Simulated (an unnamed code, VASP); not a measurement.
# Cross-check of InTe between VASP and the unnamed code, part 2 of 2

Wanted: the spread between two codes on one cell, functional and k mesh. The cell is taken from a series of runs on this material, whose earlier steps may have relaxed, scaled, displaced or heated it; both programs get it as it stands.

VASP 6.6.1 and the unnamed code.

So far: Set-up; VASP: zone-centre phonons, PBE.

### 3. The unnamed code: zone-centre phonons, PBE

Level of this step: the unnamed code beside VASP: Kohn-Sham DFT, plane waves, PBE (unnamed code).

The unnamed code runs on its PAW soft_1 files.

The same cell, functional and mesh now go to the unnamed code, which takes its cutoff from its data sets.

input.yaml

```yaml
crystal:
  lattice:
    - [4.383239342, 0.0, 0.0]
    - [-2.191619671, 3.7959966211, 0.0]
    - [0.0, 0.0, 34.500008]
  atoms:
    - { symbol: In, position: [0.3333333333, 0.6666666667, 0.3597463022] }
    - { symbol: In, position: [0.3333333333, 0.6666666667, 0.2779347093] }
    - { symbol: Te, position: [0.6666666667, 0.3333333333, 0.3998381146] }
    - { symbol: Te, position: [0.6666666667, 0.3333333333, 0.2378428969] }
  periodic: [true, true, false]
kpoints:
  mp_grid: { grid: [9, 9, 1] }
hamiltonian:
  xc: pbe
  pseudopotentials: { kind: paw, paw: { folder: soft_1 } }
scf:
  occupations: { method: fixed }
output:
  eigenvalues: true
phonons:
  method: dfpt
```

Launch:

```console
> dft run input.yaml --threads 4 --pin off --max-ram 16384MiB --backend cpu --events-out ev --progress --plain --runs-dir out
```

Numbers of over 12 decimals in the logs are rounded to 6 here.

The program printed:

```text
Warning: crystal.symmetry: narrowed to the stabiliser of the run's FFT grids — unitary ops 12 → 6. A phonons.method: dfpt run fills in the rows of the dynamical matrix that it does not solve by its symmetry operations, which is exact only for operations that map its FFT grids onto themselves: filled in by any other, the frequencies could depend on the order in which like atoms are typed, or, by more than the grids' own error, on where the crystal sits among the grids' points. Excluded: 6 operations. The run can therefore solve more perturbations, solve them on more k-points, or both, and cost more. [rest of the remark cut]
Engine: dft, x86_64-unknown-linux-gnu
Pseudopotentials: kind: paw
Pseudopotential: In, paw, valence charge 13, recommended cutoff 420 eV (normal), soft_1/In.paw
Pseudopotential: Te, paw, valence charge 16, recommended cutoff 420 eV (normal), soft_1/Te.paw
Functional definition: PBE
  parameter kappa = 0.804
  parameter beta = 0.066725
  exchange = pbe_x(kappa = kappa, mu = beta*pi^2/3)
  correlation = pbe_c(beta = beta)
Crystal: 4 atoms, lattice volume = 574.037 Å³
Basis set: ecut = 420 eV, 11293 PW (Γ), exchange–correlation on 60×60×480 points (8 copies of the dense FFT grid, shifted against one another)
Bands: 35, of which v1, the nominal top of the filled ones, is band 29 counted from 1 (28 counted from 0)
Symmetry: 12 space group operations
k-points: 25 of 81 (irreducible under 2 space group operations, time reversal used)
Non-local potential: In, projectors of the file, l = 0: 2, l = 1: 2, l = 2: 2, l = 3: 1
Non-local potential: Te, projectors of the file, l = 0: 2, l = 1: 2, l = 2: 2, l = 3: 1
PAW form: soft (Blöchl's): semilocal exchange-correlation on the pseudo side does not see the compensation charge
PAW one-centre angular grid: In, 590 points (default); XC on 64 Gauss nodes
PAW one-centre angular grid: Te, 590 points (default); XC on 64 Gauss nodes
Initial density: superposition of atomic densities (neutral atoms: chi_scale 0, normalization atom)
Initial wavefunctions: pseudopotential atomic-orbital guess
Functional: x = pbe(κ = 0.804, μ = 0.219515), c = pbe(β = 0.066725)
iter 1 solved again at ethr=1.60e-3 eV; its pass at ethr=3.10e-3 eV (dr2=9.25e-1 eV) is discarded
SCF iter   1: F=—  HF=-25157.471877 eV  |F-HF|=—  |Δ(HF+E_count)|=         —  Δρ=1.02e-2  dr2=9.28e-1  ethr=1.60e-3  ⟨swp⟩=1.4  Hψ=4740  notcnv=0  defer=94
preconditioner: auto → Resta (q_TF=auto, 1.862 Å⁻¹)  ε∞=1.6  [insulator: Δε(μ)=1.382 eV  Ē_g=12.834 eV  n_scr=74 (ndim 8)  ℏωp=9.6 eV  f_vac=0.718  ε∞_Penn≈1.6  vacuum switching on, ρ_ref=1.2e-2 e/Å³]
SCF iter   2: F=—  HF=-25157.323972 eV  |F-HF|=—  |Δ(HF+E_count)|=   1.48e-1  Δρ=5.65e-3  dr2=2.96e-1  ethr=1.60e-3  ⟨swp⟩=3.8  Hψ=1534  notcnv=0  defer=100
SCF iter   3: F=—  HF=-25157.326559 eV  |F-HF|=—  |Δ(HF+E_count)|=   2.59e-3  Δρ=3.06e-3  dr2=2.09e-1  ethr=5.10e-4  ⟨swp⟩=4.3  Hψ=1916  notcnv=0  defer=100
SCF iter   4: F=—  HF=-25157.296072 eV  |F-HF|=—  |Δ(HF+E_count)|=   3.05e-2  Δρ=9.12e-4  dr2=3.94e-3  ethr=3.60e-4  ⟨swp⟩=3.0  Hψ=1072  notcnv=0  defer=100
SCF iter   5: F=—  HF=-25157.298651 eV  |F-HF|=—  |Δ(HF+E_count)|=   2.58e-3  Δρ=3.59e-4  dr2=9.30e-4  ethr=6.80e-6  ⟨swp⟩=3.2  Hψ=1961  notcnv=0  defer=100
SCF iter   6: F=—  HF=-25157.298550 eV  |F-HF|=—  |Δ(HF+E_count)|=   1.01e-4  Δρ=1.62e-4  dr2=1.04e-4  ethr=1.60e-6  ⟨swp⟩=2.1  Hψ=1384  notcnv=0  defer=100
SCF iter   7: F=—  HF=-25157.298614 eV  |F-HF|=—  |Δ(HF+E_count)|=   6.37e-5  Δρ=4.31e-5  dr2=1.95e-5  ethr=1.80e-7  ⟨swp⟩=3.4  Hψ=1877  notcnv=0  defer=100
SCF iter   8: F=—  HF=-25157.298611 eV  |F-HF|=—  |Δ(HF+E_count)|=   2.15e-6  Δρ=1.41e-5  dr2=2.14e-6  ethr=3.36e-8  ⟨swp⟩=3.1  Hψ=1820  notcnv=0  defer=100
SCF iter   9: F=—  HF=-25157.298708 eV  |F-HF|=—  |Δ(HF+E_count)|=   9.64e-5  Δρ=2.74e-6  dr2=4.30e-8  ethr=3.68e-9  ⟨swp⟩=2.7  Hψ=1461  notcnv=0  defer=98
SCF iter  10: F=—  HF=-25157.298708 eV  |F-HF|=—  |Δ(HF+E_count)|=   7.27e-9  Δρ=9.59e-7  dr2=5.67e-9  ethr=7.41e-11  ⟨swp⟩=3.0  Hψ=2026  notcnv=0  defer=98
SCF iter  11: F=—  HF=-25157.298708 eV  |F-HF|=—  |Δ(HF+E_count)|=  1.86e-10  Δρ=1.74e-7  dr2=1.42e-10  ethr=9.78e-12  ⟨swp⟩=3.1  Hψ=1775  notcnv=0  defer=98
SCF iter  12: F=-25157.298708 eV  HF=-25157.298708 eV  |F-HF|=6.55e-11  |Δ(HF+E_count)|=  1.09e-11  Δρ=3.33e-8  dr2=1.16e-11  ethr=1.00e-12  ⟨swp⟩=27.7  Hψ=8769  notcnv=0
SCF 1 converged in 12 iterations: F = -25157.298708 eV  dr2 = 1.16e-11
  greatest PAW one-centre occupation: 0.998 electrons in one spin orbital (limit 2), on the Te atom at site 3 (counted from 0), in its partial waves of l = 2
DFPT response loops at Γ: preconditioner auto → none (the input reference at scf.mixing.eps_inf says where Resta's filter doesn't serve); β = 0.50; Broyden in place of MSR1
SCF converged after 12 iterations
Free energy (F): -25157.298708 eV
Harris-Foulkes:  -25157.298708 eV  (|F-HF|=6.55e-11)
Internal energy: -25157.298708 eV  (E = F + TS)
E sigma→0 (E₀):  -25157.298708 eV
Fermi energy:    -5.411887 eV
--- Per-component energies (eV) ---
  E_band       = -1385.712632
  E_kinetic    = 778.201316
  E_local      = -114968.073148  (includes V_loc(G=0)·N_el)
  E_nonlocal   = 786.160910
  E_hartree    = 56872.804667
  E_xc         = -528.692642
  E_vxc        = -379.619177  (∫ρ·V_xc dr)
  E_paw        = -17761.871207  (= ΣΔE_a)
  E_vpaw       = -1347.992020  (= ΣTr[D̂ρ^β])
  E_aug_tail   = 0.000497  (compensation charges beyond the density's cutoff)
  E_ewald      = 49664.170899
  E_smearing   = -0.000000  (= −TS)
  E_closure    = 0.000000  (closes the sum)
  Σ components = -25157.298708   (vs F -25157.298708, Δ=0.00e0)
--- Band table (eV; the first three rows and the last of 25) ---
  k-point 0: bands = [... 25 lower, -5.8386, -5.7302, -5.7302, -5.4638, -4.0668, -3.1874, -1.6593 (-1.6593°), -1.6593 (-1.6593°), ... 2 higher]
  k-point 1: bands = [... 25 lower, -6.3540, -5.9959, -5.8678, -5.4119, -3.5228, -2.6939, -1.9483, -1.4936 (-1.4936°), ... 2 higher]
  k-point 2: bands = [... 25 lower, -6.9514, -6.3379, -6.1738, -5.5271, -3.2270, -2.9915, -1.4131 (-1.4131°), -1.2177 (-1.2177°), ... 2 higher]
  k-point 24: bands = [... 25 lower, -7.5690, -7.2878, -6.7715, -6.0016, -3.0573, -2.6170, -1.8807, -0.8725, ... 2 higher]
  ° read free of the cell's end (the report's vacuum.weakly_bound_levels)
--- Phonons (Γ-DFPT): 8 representative perturbations + reference, on 25 of 81 k-points (Σ response iterations 32) ---
  ASR residual: 1.585e-5 → 0.000e0 eV/Å²; symmetrization residual: 4.916e-5 eV/Å²
  The last average, over the group as it would stand without the narrowing to the FFT grids, took up to 7.776e-6 eV/Å² of the zone centre's force constants
  ASR residual per site (eV/Å²): 4.77e-6 1.59e-5 5.60e-6 5.17e-6
  Γ frequencies (cm⁻¹): 0.00 0.00 0.00 31.24 31.24 79.46 130.47 130.47 134.89 134.89 152.68 194.03
  non-analytic LO–TO correction: not included (Born effective charges unavailable; polar crystals: no LO–TO splitting at Γ)
```

Elapsed: 94 s, on 4 threads of Intel Xeon Platinum 8488C (Sapphire Rapids), shared host; peak memory 2.3 GiB.

In the SCF lines HF is the Harris–Foulkes energy and dr2 the Hartree energy of the density residual, in eV; the loop may stop once dr2 is under the threshold and the program's other checks hold. Hψ counts applications of the Hamiltonian.

### 4. Side by side

Known differences besides the potentials themselves: fixed occupations in the unnamed code, narrow Gaussian smearing in VASP; the unnamed code cuts the interaction across the vacuum, VASP repeats the sheet with a dipole correction (LDIPOL); the data sets hold 58 valence electrons in the unnamed code (on its PAW soft_1 files) and 38 in VASP; the cutoff is 420 eV in the unnamed code and 500 eV in VASP. Total energies have different zeros and are not compared.

Both answers:

```
                              quantity  unnamed  VASP  difference
frequency 1 of the sorted lists (cm⁻¹)     0.0  -88.3       +88.3
```

That frequency is where the two lists differ most. Here are all the zone-centre modes by rising frequency (cm⁻¹; imaginary ones negative). Three are rigid translations and should lie at zero:

| program | modes |
| --- | --- |
| unnamed code | 0.0, 0.0, 0.0, 31.2, 31.2, 79.5, 130.5, 130.5, 134.9, 134.9, 152.7, 194.0 |
| VASP | -88.3, -0.3, -0.3, 31.1, 31.1, 79.8, 130.5, 130.5, 135.0, 135.0, 143.3, 194.1 |

Not compared: the zone-centre modes one by one (VASP has an acoustic mode far from zero). Where the cell holds vacuum, a pressure given here is an average over it and none of the material.

### 5. What the set-up changes

Further runs change the set-up of one program: the unnamed code's method, potentials or start, or VASP's data sets, cutoff or form of LDA. The table gives that difference for each run.

```csv
run,frequency 1 of the sorted lists (cm⁻¹)
as above,88
VASP with the data sets In_sv_GW and Te and a cutoff of 600 eV,186
```

### 6. Outcome

- difference in frequency 1 of the sorted lists (zone-centre phonons, PBE): 88 cm⁻¹

The difference in frequency 1 of the sorted lists is 88 cm⁻¹ (zone-centre phonons, PBE). The data sets hold unlike numbers of valence electrons (58 in the unnamed code and 38 in VASP), so part of the differences may come from the potentials. Zone-centre phonons, PBE, VASP with the data sets In_sv_GW and Te and a cutoff of 600 eV: the difference in frequency 1 of the sorted lists goes from 88 to 186 cm⁻¹. How closely two codes agree says nothing of how well the functional describes the real material.

### A fault in the set-up: the dipole correction in a response run

The main run discussed here is from an earlier part, so its input isn't shown above.

The input of VASP's phonon run of InTe at PBE with ENCUT = 500 combines linear response (IBRION = 8) with the dipole correction (LDIPOL). VASP doesn't warn of that, but in this version the combination can spoil the modes that move atoms along the normal. The modes show it: a free slab can be moved in any direction at no cost, so three of them must be zero, yet only two lie within 10 cm⁻¹ of zero.

The rerun leaves the dipole correction out. Changes to INCAR:

```diff
-LDIPOL = .TRUE.
-IDIPOL = 3
-DIPOL = 0.5 0.5 0.319
-LVHAR = .TRUE.
```

VASP rounds the bands to 28 for these ranks. The runs side by side:

| run | LDIPOL |
| --- | --- |
| first run | on |
| rerun | off |
| finite displacements | on |

The modes in cm⁻¹, with imaginary ones negative and each column sorted, so that a row need not be the same vibration throughout:

| no. | first run | rerun | finite displacements | unnamed code, unchanged |
| --- | --- | --- | --- | --- |
| 1 | -88.3 | -0.2 | -0.1 | 0.0 |
| 2 | -0.3 | -0.2 | -0.1 | 0.0 |
| 3 | -0.3 | -0.1 | -0.1 | 0.0 |
| 4 | 31.1 | 30.6 | 30.8 | 31.2 |
| 5 | 31.1 | 30.6 | 30.8 | 31.2 |
| 6 | 79.8 | 79.7 | 79.6 | 79.5 |
| 7 | 130.5 | 130.5 | 130.5 | 130.5 |
| 8 | 130.5 | 130.5 | 130.5 | 130.5 |
| 9 | 135.0 | 134.9 | 134.9 | 134.9 |
| 10 | 135.0 | 134.9 | 134.9 | 134.9 |
| 11 | 143.3 | 152.8 | 153.0 | 152.7 |
| 12 | 194.1 | 194.3 | 194.2 | 194.0 |

Finite displacements (IBRION = 6) are an independent check, and do work with the dipole correction. Row by row, the rerun and that check differ by at most 0.3 cm⁻¹. The first run was on 2 MPI ranks of Intel Xeon Platinum 8488C (Sapphire Rapids), shared host. The new runs used another build of VASP 6.6.1, on 8 MPI ranks of AMD EPYC (Zen 3) in a virtual machine, shared host.

The same test was made on these other runs of the study (modes are numbered from the lowest):

| run | quantity | first | rerun |
| --- | --- | --- | --- |
| PBE phonon run, In_sv_GW + Te | mode 1 (cm⁻¹) | -186.1 | -1.1 |
|  | mode 12 (cm⁻¹) | 376.6 | 192.5 |

The run with the data sets In_sv_GW and Te had the dipole correction on too, so the difference in frequency given for it above doesn't measure what the data sets change. Row by row, its rerun and the unnamed code differ by at most 4.3 cm⁻¹.

Row by row, the first run and the rerun differ most at no. 1 (-88.3 against -0.2 cm⁻¹) and no. 11 (143.3 against 152.8 cm⁻¹). Row by row, the rerun and the unnamed code differ by at most 0.7 cm⁻¹. These values supersede the first ones. Other numbers and conclusions that rest on the first run may be off too.

[Lines on the potential files, build, host, timing and source positions are cut from VASP's logs without a mark.]

[Logs are printed without paths, hosts, clocks, repeated set-up lines and the standing remarks that a program may print on its own settings, such as how far it seeks lower states.]

[Hosts, paths, dates, database ids (printed as entryN), source tags and the programs' standing remarks are cut or masked in the printed files.]

[VASP runs that did not converge can be left out without a line of their own.]
